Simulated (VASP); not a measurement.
**CuI (Marshite): how numerical settings change the zone-centre modes**

How far do the zone-centre frequencies of CuI (Marshite) depend on the numerical settings? The starting structure is a measured crystal structure from the Crystallography Open Database.

Main program and level: VASP 6.6.1; Kohn-Sham DFT with plane waves and PAW; LDA.

The database entry behind the starting cell differs from later determinations by our own check (about 0.15 % long (mineral sample)), so it need not match the best structure at ambient conditions.

### Step 1. The starting structure

It takes space group F-43m (No. 216, cubic). The conventional cell has a = 6.063 Å, b = 6.063 Å, c = 6.063 Å, α = 90.00°, β = 90.00°, γ = 90.00°. Nearest to I lie 4 Cu at 2.63 Å. Nearest to Cu lie 4 I at 2.63 Å. Farther neighbours and most contacts between anions are not listed.

### Step 2. Reference modes

The cell comes from a relaxation at this level, not shown (50.36 Å³).

INCAR

```
SYSTEM = CuI
PREC = Accurate
ENCUT = 450
EDIFF = 1E-08
NELM = 100
ISMEAR = 0
SIGMA = 0.03
LREAL = .FALSE.
ALGO = Normal
GGA = CA
NBANDS = 15
LORBIT = 11
LWAVE = .FALSE.
LCHARG = .FALSE.
KPAR = 2
IBRION = 8
LEPSILON = .TRUE.
ISIF = 2
```

POSCAR

```
CuI
1.0
    0.0000000000      2.9309762125      2.9309762125
    2.9309762125      0.0000000000      2.9309762125
    2.9309762125      2.9309762125      0.0000000000
I Cu
1 1
Direct
    0.0000000000      0.0000000000      0.0000000000
    0.7500000000      0.7500000000      0.7500000000
```

KPOINTS

```
Automatic mesh
0
Gamma
6 6 6
0 0 0
```

The projector-augmented-wave data sets are I and Cu (LDA family, release 64).

Launch:

```console
$ mpirun -np 2 vasp_std
```

What it wrote:

```text
[banner, memory and clock lines left out]
running    2 mpi-ranks, on    1 nodes
 distrk:  each k-point on    1 cores,    2 groups
 distr:  one band on    1 cores,    1 groups

 POSCAR found type information on POSCAR I Cu
 POSCAR found :  2 types and       2 ions
 LDA part: xc-table for (Slater(with rela. corr.)+CA(PZ))
 , standard interpolation
 POSCAR, INCAR and KPOINTS ok, starting setup
 FFT: planning ... GRIDC
 FFT: planning ... GRID_SOFT
 FFT: planning ... GRID
 WAVECAR not read
 entering main loop
       N       E                     dE             d eps       ncg     rms          rms(c)
DAV:   1     0.900914269847E+02    0.90091E+02   -0.69050E+03   480   0.116E+03
DAV:   2    -0.109425909121E+01   -0.91186E+02   -0.83469E+02   508   0.232E+02
DAV:   3    -0.714880714765E+01   -0.60545E+01   -0.59678E+01   628   0.635E+01
DAV:   4    -0.731610973986E+01   -0.16730E+00   -0.16722E+00   565   0.102E+01
DAV:   5    -0.732498509831E+01   -0.88754E-02   -0.88751E-02   740   0.264E+00    0.642E+00
DAV:   6    -0.721672816135E+01    0.10826E+00   -0.39894E+00   487   0.593E+01    0.404E+00
DAV:   7    -0.699978341063E+01    0.21694E+00   -0.95836E-01   536   0.359E+01    0.199E+00
DAV:   8    -0.699661671725E+01    0.31667E-02   -0.54960E-02   768   0.380E+00    0.536E-01
DAV:   9    -0.699257389552E+01    0.40428E-02   -0.11328E-02   627   0.339E+00    0.268E-01
DAV:  10    -0.699259894592E+01   -0.25050E-04   -0.65566E-04   599   0.176E-01    0.189E-01
DAV:  11    -0.699242544579E+01    0.17350E-03   -0.90849E-04   606   0.107E+00    0.412E-02
DAV:  12    -0.699242752694E+01   -0.20812E-05   -0.11506E-04   716   0.150E-01    0.436E-02
DAV:  13    -0.699242670742E+01    0.81952E-06   -0.29488E-06   613   0.119E-02    0.193E-02
DAV:  14    -0.699242559666E+01    0.11108E-05   -0.14945E-06   754   0.341E-02    0.813E-03
DAV:  15    -0.699242542375E+01    0.17292E-06   -0.77311E-07   762   0.224E-02    0.544E-03
DAV:  16    -0.699242540996E+01    0.13789E-07   -0.15268E-07   652   0.124E-02    0.107E-03
DAV:  17    -0.699242540430E+01    0.56541E-08   -0.23958E-08   479   0.403E-03
   1 F= -.69924254E+01 E0= -.69924254E+01  d E =-.112123E-23
 Linear response reoptimize wavefunctions to high precision
DAV:   1    -0.699242540349E+01    0.81377E-09   -0.60994E-09   668   0.175E-03
DAV:   2    -0.699242540355E+01   -0.59345E-10   -0.53206E-10   331   0.151E-04
 Linear response G [H, r] |phi>, progress :
  Direction:   1
       N       E                     dE             d eps       ncg     rms
RMM:   1    -0.631813857024E+02   -0.63181E+02    0.68798E+01   699   0.216E+02
RMM:   2    -0.630508942694E+02    0.13049E+00   -0.10590E+01   737   0.521E+01
RMM:   3    -0.652994076718E+02   -0.22485E+01   -0.80273E+00   839   0.196E+01
RMM:   4    -0.654999750457E+02   -0.20057E+00   -0.79708E-01   867   0.554E+00
RMM:   5    -0.655127708747E+02   -0.12796E-01   -0.47411E-02   848   0.153E+00
RMM:   6    -0.655135208411E+02   -0.74997E-03   -0.43487E-03   873   0.478E-01
RMM:   7    -0.655136376063E+02   -0.11677E-03   -0.49315E-04   860   0.157E-01
RMM:   8    -0.655136610676E+02   -0.23461E-04    0.13602E-04   845   0.389E-02
RMM:   9    -0.655136775186E+02   -0.16451E-04    0.10256E-05   868   0.125E-02
RMM:  10    -0.655136749853E+02    0.25333E-05    0.40435E-05   854   0.412E-03
RMM:  11    -0.655136780240E+02   -0.30387E-05    0.10736E-05   851   0.161E-03
RMM:  12    -0.655136766270E+02    0.13970E-05    0.24779E-05   734   0.815E-04
RMM:  13    -0.655136778971E+02   -0.12702E-05    0.12078E-05   627   0.562E-04
RMM:  14    -0.655136772107E+02    0.68637E-06    0.18960E-05   535   0.527E-04
RMM:  15    -0.655136774402E+02   -0.22950E-06    0.16669E-05   488   0.514E-04
RMM:  16    -0.655136754804E+02    0.19599E-05    0.36270E-05   458   0.538E-04
 Linear response G [H, r] |phi>, progress :
  Direction:   2
       N       E                     dE             d eps       ncg     rms
RMM:   1    -0.616434358714E+02   -0.61643E+02    0.63079E+01   707   0.217E+02
RMM:   2    -0.646828787731E+02   -0.30394E+01   -0.93377E+00   740   0.503E+01
RMM:   3    -0.669224615055E+02   -0.22396E+01   -0.78646E+00   831   0.193E+01
RMM:   4    -0.671267375569E+02   -0.20428E+00   -0.83303E-01   868   0.554E+00
RMM:   5    -0.671385555566E+02   -0.11818E-01   -0.42235E-02   850   0.150E+00
RMM:   6    -0.671393337333E+02   -0.77818E-03   -0.48003E-03   876   0.488E-01
RMM:   7    -0.671394553826E+02   -0.12165E-03   -0.49237E-04   851   0.158E-01
RMM:   8    -0.671394768361E+02   -0.21453E-04    0.96598E-05   852   0.396E-02
RMM:   9    -0.671394911578E+02   -0.14322E-04   -0.38888E-06   868   0.121E-02
RMM:  10    -0.671394990712E+02   -0.79133E-05   -0.78242E-05   848   0.398E-03
RMM:  11    -0.671394909986E+02    0.80725E-05    0.30928E-06   858   0.164E-03
RMM:  12    -0.671394952225E+02   -0.42239E-05   -0.39093E-05   741   0.970E-04
RMM:  13    -0.671394930740E+02    0.21485E-05   -0.17598E-05   640   0.712E-04
RMM:  14    -0.671394953625E+02   -0.22885E-05   -0.40471E-05   551   0.690E-04
RMM:  15    -0.671394934437E+02    0.19187E-05   -0.21282E-05   493   0.642E-04
RMM:  16    -0.671394962343E+02   -0.27906E-05   -0.49189E-05   464   0.679E-04
 Linear response G [H, r] |phi>, progress :
  Direction:   3
       N       E                     dE             d eps       ncg     rms
[...]
dielectric tensor                  component  1 :     7.589     1.697     0.607
 Linear response to external field, progress :
  Direction:   2
       N       E                     dE             d eps       ncg     rms          rms(c)
RMM:   1    -0.455572712010E+00   -0.45557E+00    0.10288E-01  1937   0.194E+01
RMM:   2    -0.950691218587E+00   -0.49512E+00    0.74910E-02  2168   0.261E+00    0.133E+00
RMM:   3    -0.930612185171E+00    0.20079E-01    0.20893E-02  2163   0.157E+00    0.798E-01
RMM:   4    -0.948643721047E+00   -0.18032E-01   -0.31858E-02  2269   0.131E+00    0.148E-01
RMM:   5    -0.953485191413E+00   -0.48415E-02   -0.52448E-03  2314   0.454E-01    0.601E-02
RMM:   6    -0.956514180830E+00   -0.30290E-02   -0.51320E-04  2301   0.170E-01    0.231E-02
RMM:   7    -0.956550553443E+00   -0.36373E-04   -0.32807E-05  2178   0.758E-02    0.196E-02
RMM:   8    -0.956578926450E+00   -0.28373E-04   -0.20730E-05  2260   0.361E-02    0.106E-02
RMM:   9    -0.956691690497E+00   -0.11276E-03   -0.21730E-06  2461   0.139E-02    0.329E-03
RMM:  10    -0.956689592751E+00    0.20977E-05   -0.71386E-07  2423   0.462E-03    0.159E-03
RMM:  11    -0.956688005106E+00    0.15876E-05   -0.34860E-07  2455   0.172E-03    0.448E-04
RMM:  12    -0.956690424223E+00   -0.24191E-05    0.16451E-07  2439   0.682E-04    0.637E-05
RMM:  13    -0.956689429416E+00    0.99481E-06    0.18257E-08  2341   0.259E-04    0.693E-05
RMM:  14    -0.956689841878E+00   -0.41246E-06    0.20478E-08  1764   0.112E-04    0.772E-06
 change of polarisation eV/A/(eV/A) component  2 :     0.472     1.834     0.139
 dielectric tensor                  component  2 :     1.697     7.589     0.500
 Linear response to external field, progress :
  Direction:   3
       N       E                     dE             d eps       ncg     rms          rms(c)
RMM:   1    -0.455555670383E+00   -0.45556E+00    0.10305E-01  1937   0.194E+01
RMM:   2    -0.950630466795E+00   -0.49507E+00    0.75566E-02  2169   0.261E+00    0.133E+00
RMM:   3    -0.930643864160E+00    0.19987E-01    0.20712E-02  2164   0.157E+00    0.798E-01
RMM:   4    -0.948680610363E+00   -0.18037E-01   -0.32070E-02  2271   0.131E+00    0.148E-01
RMM:   5    -0.953465221446E+00   -0.47846E-02   -0.52583E-03  2312   0.454E-01    0.604E-02
RMM:   6    -0.956505118818E+00   -0.30399E-02   -0.48916E-04  2294   0.171E-01    0.231E-02
RMM:   7    -0.956554317751E+00   -0.49199E-04   -0.62214E-05  2184   0.768E-02    0.197E-02
RMM:   8    -0.956577317532E+00   -0.23000E-04   -0.20447E-05  2261   0.360E-02    0.107E-02
RMM:   9    -0.956690943125E+00   -0.11363E-03   -0.93346E-07  2457   0.138E-02    0.318E-03
RMM:  10    -0.956689476059E+00    0.14671E-05   -0.59655E-07  2416   0.463E-03    0.155E-03
RMM:  11    -0.956688231823E+00    0.12442E-05   -0.20027E-07  2454   0.173E-03    0.444E-04
RMM:  12    -0.956690644866E+00   -0.24130E-05   -0.84924E-08  2436   0.686E-04    0.719E-05
RMM:  13    -0.956689476384E+00    0.11685E-05   -0.79248E-10  2365   0.265E-04    0.761E-05
RMM:  14    -0.956689623641E+00   -0.14726E-06   -0.27718E-08  1803   0.114E-04    0.107E-05
RMM:  15    -0.956689474773E+00    0.14887E-06    0.33638E-08  1425   0.695E-05    0.116E-05
RMM:  16    -0.956689586324E+00   -0.11155E-06   -0.46876E-08  1166   0.564E-05    0.845E-07
 change of polarisation eV/A/(eV/A) component  3 :     0.358     0.284     1.834
 dielectric tensor                  component  3 :     1.285     1.020     7.589
 Linear response DOF=           2
 Linear response progress:
  Degree of freedom:   1/  2
       N       E                     dE             d eps       ncg     rms          rms(c)
RMM:   1    -0.760618377717E-01   -0.76062E-01    0.91023E-02  3033   0.240E+00
RMM:   2    -0.771949169946E-01   -0.11331E-02   -0.68051E-03  2167   0.100E+00    0.109E-01
RMM:   3    -0.778860426031E-01   -0.69113E-03   -0.24691E-03  2424   0.340E-01    0.479E-02
RMM:   4    -0.779402285245E-01   -0.54186E-04   -0.22362E-04  2484   0.100E-01    0.463E-02
RMM:   5    -0.779854562490E-01   -0.45228E-04   -0.26984E-05  2366   0.364E-02    0.370E-03
RMM:   6    -0.779731147745E-01    0.12341E-04   -0.29669E-06  2410   0.111E-02    0.131E-03
RMM:   7    -0.779616631635E-01    0.11452E-04   -0.18525E-07  2397   0.452E-03    0.743E-04
RMM:   8    -0.779587925506E-01    0.28706E-05   -0.19251E-07  2273   0.227E-03    0.673E-04
RMM:   9    -0.779578695932E-01    0.92296E-06   -0.21741E-08  2597   0.956E-04    0.594E-04
RMM:  10    -0.779580739632E-01   -0.20437E-06   -0.21909E-08  2464   0.269E-04    0.218E-04
RMM:  11    -0.779575687270E-01    0.50524E-06   -0.31089E-09  2500   0.141E-04    0.118E-04
RMM:  12    -0.779575303860E-01    0.38341E-07    0.93002E-09  2519   0.656E-05    0.610E-05
RMM:  13    -0.779574722415E-01    0.58145E-07    0.10034E-08  2420   0.472E-05    0.362E-06
RMM:  14    -0.779574525661E-01    0.19675E-07    0.70882E-09  2584   0.367E-05    0.179E-06
RMM:  15    -0.779574505550E-01    0.20111E-08    0.86970E-09  2415   0.310E-05    0.772E-07
 first order change of Fermi-energy   0.39064E-03
 force on displaced ion       1 direction 1 :  -3.775  -0.000  -0.000
 Born effective charge ion    1 direction 1 :  -1.142   0.000   0.000
 Linear response progress:
  Degree of freedom:   2/  2
       N       E                     dE             d eps       ncg     rms          rms(c)
RMM:   1    -0.246895738973E+00   -0.24690E+00   -0.12749E-01  1957   0.512E+00
RMM:   2    -0.246967723702E+00   -0.71985E-04   -0.84622E-03  1910   0.109E+00    0.854E-02
RMM:   3    -0.247322596134E+00   -0.35487E-03   -0.10747E-03  2165   0.263E-01    0.518E-02
RMM:   4    -0.247657849406E+00   -0.33525E-03   -0.10286E-04  2276   0.797E-02    0.536E-03
RMM:   5    -0.247643292620E+00    0.14557E-04   -0.60796E-06  2306   0.193E-02    0.398E-03
RMM:   6    -0.247637507201E+00    0.57854E-05   -0.63412E-07  2359   0.731E-03    0.183E-03
RMM:   7    -0.247644099028E+00   -0.65918E-05   -0.16359E-07  2366   0.317E-03    0.110E-03
RMM:   8    -0.247642201566E+00    0.18975E-05   -0.26026E-08  2228   0.119E-03    0.340E-04
RMM:   9    -0.247641640823E+00    0.56074E-06   -0.25883E-09  2238   0.516E-04    0.156E-04
RMM:  10    -0.247641634558E+00    0.62652E-08   -0.33458E-09  2410   0.188E-04    0.389E-05
 first order change of Fermi-energy   0.77563E-05
 force on displaced ion       2 direction 1 :  -3.820  -0.000  -0.000
 Born effective charge ion    2 direction 1 :   1.024   0.000   0.000
 Born effective charges drift removed
 Linear response finished
```

Wall time 3.3 min (2 MPI ranks of AMD EPYC 7R43, shared host); peak memory 0.37 GiB.

Lines that name or quote the potential files are left out of all logs, and their timing lines are given in words.

From OUTCAR (step 2):

```text
ion  position               nearest neighbor table
   1  0.000  0.000  0.000-   2 2.54   2 2.54   2 2.54   2 2.54
   2  0.750  0.750  0.750-   1 2.54   1 2.54   1 2.54   1 2.54

  LATTYP: Found a face centered cubic cell.
 ALAT       =     5.8619524250

 Subroutine GETGRP returns: Found 24 space group operations
 (whereof 24 operations were pure point group operations)

The static configuration has the point symmetry T_d .

 Found     16 irreducible k-points:

   k-points           NKPTS =     16   k-points in BZ     NKDIM =     16   number of bands    NBANDS=     15

   dimension x,y,z NGX =    30 NGY =   30 NGZ =   30
   dimension x,y,z NGXF=    60 NGYF=   60 NGZF=   60

   ENCUT  =  450.0 eV  33.07 Ry    5.75 a.u.   7.17  7.17  7.17*2*pi/ulx,y,z

   NELECT =      18.0000    total number of electrons

 k-points in reciprocal lattice and weights: Automatic mesh
   0.00000000  0.00000000  0.00000000       0.005
   0.16666667  0.00000000  0.00000000       0.037
   0.33333333  0.00000000  0.00000000       0.037
   0.50000000  0.00000000  0.00000000       0.019
   0.16666667  0.16666667  0.00000000       0.028
   0.33333333  0.16666667  0.00000000       0.111
   0.50000000  0.16666667  0.00000000       0.111
  -0.33333333  0.16666667  0.00000000       0.111
  -0.16666667  0.16666667  0.00000000       0.056
[...]
-0.33333333  0.33333333  0.16666667       0.111
  -0.33333333  0.50000000  0.16666667       0.056

 average (electrostatic) potential at core
       1 -92.0926       2 -66.0748

  Total       -0.0044947     -0.0044947     -0.0044947      0.0000000      0.0000000      0.0000000
  in kB       -0.1430014     -0.1430014     -0.1430014      0.0000000      0.0000000      0.0000000
  external PRESSURE =      -0.1430014 kB  Pullay stress =       0.0000000 kB

  energy-cutoff  :      450.00
  volume of cell :       50.36
      direct lattice vectors                 reciprocal lattice vectors
     0.000000000  2.930976213  2.930976213    -0.170591627  0.170591627  0.170591627
     2.930976213  0.000000000  2.930976213     0.170591627 -0.170591627  0.170591627
     2.930976213  2.930976213  0.000000000     0.170591627  0.170591627 -0.170591627

 POSITION                                       TOTAL-FORCE (eV/Angst)
 -----------------------------------------------------------------------------------
      0.00000      0.00000      0.00000         0.000000      0.000000      0.000000
      4.39646      4.39646      4.39646        -0.000000     -0.000000     -0.000000
 -----------------------------------------------------------------------------------
    total drift:                               -0.000000     -0.000000     -0.000000

 MACROSCOPIC STATIC DIELECTRIC TENSOR (including local field effects in DFT)
 ------------------------------------------------------
           7.589111     0.000000     0.000000
           0.000000     7.589111     0.000000
          -0.000000     0.000000     7.589111
 ------------------------------------------------------

 PIEZOELECTRIC TENSOR (including local field effects)  for field in x, y, z        (C/m^2)
          XX          YY          ZZ          XY          YZ          ZX
  --------------------------------------------------------------------------------
  x     0.00000    -0.00000    -0.00000     0.00000    -0.34066     0.00000
  y     0.00000    -0.00000     0.00000     0.00000     0.00000    -0.34066
  z     0.00000     0.00000     0.00000    -0.34066     0.00000     0.00000

 BORN EFFECTIVE CHARGES (including local field effects) (in |e|, cummulative output)
 ---------------------------------------------------------------------------------
 ion    1
    1    -1.08373    -0.00000    -0.00000
    2     0.00000    -1.08373    -0.00000
    3     0.00000     0.00000    -1.08373
 ion    2
    1     1.08373     0.00000     0.00000
    2    -0.00000     1.08373     0.00000
    3    -0.00000    -0.00000     1.08373

 Eigenvectors and eigenvalues of the dynamical matrix
 ----------------------------------------------------

   1 f  =    4.686565 THz    29.446556 2PiTHz  156.326978 cm-1    19.382066 meV
             X         Y         Z           dx          dy          dz
      0.000000  0.000000  0.000000    -0.575331    0.000000    0.000000
      4.396464  4.396464  4.396464     0.817920    0.000000    0.000000

   2 f  =    4.686565 THz    29.446556 2PiTHz  156.326978 cm-1    19.382066 meV
             X         Y         Z           dx          dy          dz
      0.000000  0.000000  0.000000     0.000000    0.000000   -0.575331
      4.396464  4.396464  4.396464     0.000000    0.000000    0.817920

   3 f  =    4.686565 THz    29.446556 2PiTHz  156.326978 cm-1    19.382066 meV
             X         Y         Z           dx          dy          dz
      0.000000  0.000000  0.000000     0.000000   -0.575331   -0.000000
      4.396464  4.396464  4.396464     0.000000    0.817920   -0.000000

   4 f/i=    0.013214 THz     0.083025 2PiTHz    0.440764 cm-1     0.054648 meV
             X         Y         Z           dx          dy          dz
      0.000000  0.000000  0.000000     0.000000    0.806179   -0.138089
      4.396464  4.396464  4.396464     0.000000    0.567073   -0.097133

   5 f/i=    0.013214 THz     0.083025 2PiTHz    0.440764 cm-1     0.054648 meV
             X         Y         Z           dx          dy          dz
      0.000000  0.000000  0.000000    -0.817920    0.000000    0.000000
      4.396464  4.396464  4.396464    -0.575331    0.000000    0.000000

   6 f/i=    0.013214 THz     0.083025 2PiTHz    0.440764 cm-1     0.054648 meV
             X         Y         Z           dx          dy          dz
      0.000000  0.000000  0.000000     0.000000    0.138089    0.806179
      4.396464  4.396464  4.396464     0.000000    0.097133    0.567073

 MACROSCOPIC STATIC DIELECTRIC TENSOR IONIC CONTRIBUTION
 ------------------------------------------------------
           1.111242    -0.000000     0.000000
          -0.000000     1.111242    -0.000000
           0.000000    -0.000000     1.111242
 ------------------------------------------------------

 ELASTIC MODULI CONTR FROM IONIC RELAXATION (kBar)
 Direction    XX          YY          ZZ          XY          YZ          ZX
 --------------------------------------------------------------------------------
 XX          -0.0000      0.0000      0.0000      0.0000      0.0000      0.0000
 YY           0.0000     -0.0000      0.0000      0.0000      0.0000      0.0000
 ZZ           0.0000      0.0000     -0.0000      0.0000      0.0000      0.0000
 XY           0.0000      0.0000      0.0000   -213.7796      0.0000      0.0000
 YZ           0.0000      0.0000      0.0000      0.0000   -213.7796      0.0000
 ZX           0.0000      0.0000      0.0000      0.0000      0.0000   -213.7796
 --------------------------------------------------------------------------------

 PIEZOELECTRIC TENSOR IONIC CONTR  for field in x, y, z        (C/m^2)
          XX          YY          ZZ          XY          YZ          ZX
  --------------------------------------------------------------------------------
  x    -0.00000    -0.00000    -0.00000     0.00000     0.45863     0.00000
  y     0.00000    -0.00000    -0.00000     0.00000    -0.00000     0.45863
  z     0.00000     0.00000    -0.00000     0.45863    -0.00000    -0.00000
```

Energies printed during the response cycles are not total energies of the cell.

Reference: the zone-centre mode is T2 156.3 cm⁻¹.

### Going back: too coarse a k mesh for the dielectric tensor

The dielectric tensor of the phonon run in step 2 comes from a 6×6×6 mesh. It converges far more slowly with the k mesh than the energy does, because the transitions with the least energy weigh most and often lie in a small part of the zone. VASP doesn't warn of that, so only denser meshes can show it.

The rerun has a denser mesh (without the modes, to save time). It turns LASPH on too, which matters little in the LDA. Changes to INCAR:

```diff
-IBRION = 8
+LASPH = .TRUE.
```

KPOINTS:

```
Automatic mesh
0
Gamma
18 18 18
0 0 0
```

VASP rounds the bands to 16 for these ranks. The runs side by side:

| run | k mesh | ε∞ xx | Born charge xx of the first I (e) | Born charge xx of the first Cu (e) | wall time |
| --- | --- | --- | --- | --- | --- |
| first run | 6×6×6 | 7.589 | -1.084 | 1.084 | 3.3 min |
| the same again | 6×6×6 | 7.589 | -1.084 | 1.084 | 48 s |
| test | 9×9×9 | 6.862 | -0.971 | 0.971 | 66 s |
| test | 12×12×12 | 6.748 | -0.958 | 0.958 | 1.9 min |
| rerun | 18×18×18 | 6.720 | -0.956 | 0.956 | 5.2 min |

The last two rows agree within 0.028 in ε∞ and 0.003 e, so these results are converged in this setting to about that. The first run was on 2 MPI ranks of AMD EPYC 7R43 (Zen 3), shared host. The new runs used another build of VASP 6.6.1, on 16 MPI ranks of AMD EPYC (Zen 4) in a virtual machine, shared host.

ε∞ xx goes from 7.589 to 6.720 (-11.5 %), the Born charge xx of the first I goes from -1.084 to -0.956 e (-11.8 %) and the Born charge xx of the first Cu goes from 1.084 to 0.956 e (-11.8 %). The new values replace the first ones. The other numbers above are still those of the first settings.

(Continued in part 2 of 2.)

[Lines on the potential files, build, host, timing and source positions are cut from VASP's logs without a mark.]

[Logs are printed without paths, hosts, clocks, repeated set-up lines and the standing remarks that a program may print on its own settings, such as how far it seeks lower states.]

[Hosts, paths, dates, database ids (printed as entryN), source tags and the programs' standing remarks are cut or masked in the printed files.]
